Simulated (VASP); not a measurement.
The system is C.

```
C
1.0
     2.45600    0.00000    0.00000
    -1.22800    2.12696    0.00000
     0.00000    0.00000    6.69600
C
4
Direct
  0.00000 0.00000 0.75000
  0.00000 0.00000 0.25000
  0.33333 0.66667 0.75000
  0.66667 0.33333 0.25000
```

| Quantity | Value |
| --- | --- |
| Program | VASP 6.6.1 |
| Task | relaxation of cell and atoms |
| Functional | PBE |
| Dispersion | D3(BJ) |
| Potentials or basis | VASP PAW PBE potentials, recommended |
| Cutoff | 350 eV |
| k mesh | 15 × 15 × 6 |
| Occupations | gaussian, width 0.02 eV |
| Spin | no spin polarisation |

At the start: pressure -2.8 GPa; volume 8.74 Å³/atom.

**Question.** How do energy, volume and symmetry change on relaxing?

**Answer.** After 8 steps the energy has fallen by 15.3 meV/atom and the volume is 8.14 Å³/atom (-6.9 %); space group P6_3/mmc (No. 194).

The path:
| step | energy change (eV) | largest force (eV/Å) | pressure (GPa) | volume (Å³) |
| --- | --- | --- | --- | --- |
| 1 | 0.0000 | 0.0000 | -2.76 | 34.98 |
| 2 | -0.0298 | 0.0000 | -1.16 | 34.22 |
| 3 | -0.0561 | 0.0000 | 1.55 | 33.00 |
| 4 | -0.0587 | 0.0000 | 2.79 | 32.48 |
| 5 | -0.0163 | 0.0000 | -11.05 | 32.88 |
| 6 | -0.0612 | 0.0000 | 0.03 | 32.56 |
| 7 | -0.0612 | 0.0000 | 0.08 | 32.55 |
| 8 | -0.0612 | 0.0000 | 0.03 | 32.57 |

Final structure:
```
CELL_PARAMETERS angstrom
2.45712 0.00000 0.00000
-1.22856 2.12793 0.00000
0.00000 0.00000 6.22946
ATOMIC_POSITIONS crystal
C 0.00000 0.00000 0.75000
C 0.00000 0.00000 0.25000
C 0.33333 0.66667 0.75000
C 0.66667 0.33333 0.25000
```

The PBE+D3(BJ) cell relaxation behind this (4 atoms in its input) needed 40 s of wall time on one MPI rank of Intel Xeon 6975P-C (Granite Rapids). Command: `mpirun -np 1 vasp_std > vasp.out`. The host was shared with other jobs.

Refining the calculation:

A setting needs another look in the VASP run above. ENCUT = 350 eV lies below the default cutoff (ENMAX) of the C potential. An incomplete basis shows most in the stress, where it acts as a false pressure (Pulay stress), and so also in a relaxed cell. The usual choice for stresses is about 1.3 times the largest ENMAX.

So the calculation was run again with this line in the INCAR, and nothing else changed:

```
ENCUT = 520
```

|  | first run | second run |
| --- | --- | --- |
| relaxed volume per atom (Å³) | 8.14 | 8.85 |
| relaxed length of the first cell vector (Å) | 2.457 | 2.466 |
| relaxed length of the third cell vector (Å) | 6.229 | 6.722 |

With the change the relaxed volume per atom grows by 0.71 Å³ (8.7 %). As far as this setting goes, the second run's values are the better ones. The other settings and the input cell are as before, and weren't tested.

Both runs used VASP 6.6.1, the later one in a build with local bug fixes that don't change this comparison. The second took 76 s on one core of an Intel Xeon 6975P-C, on a shared host.
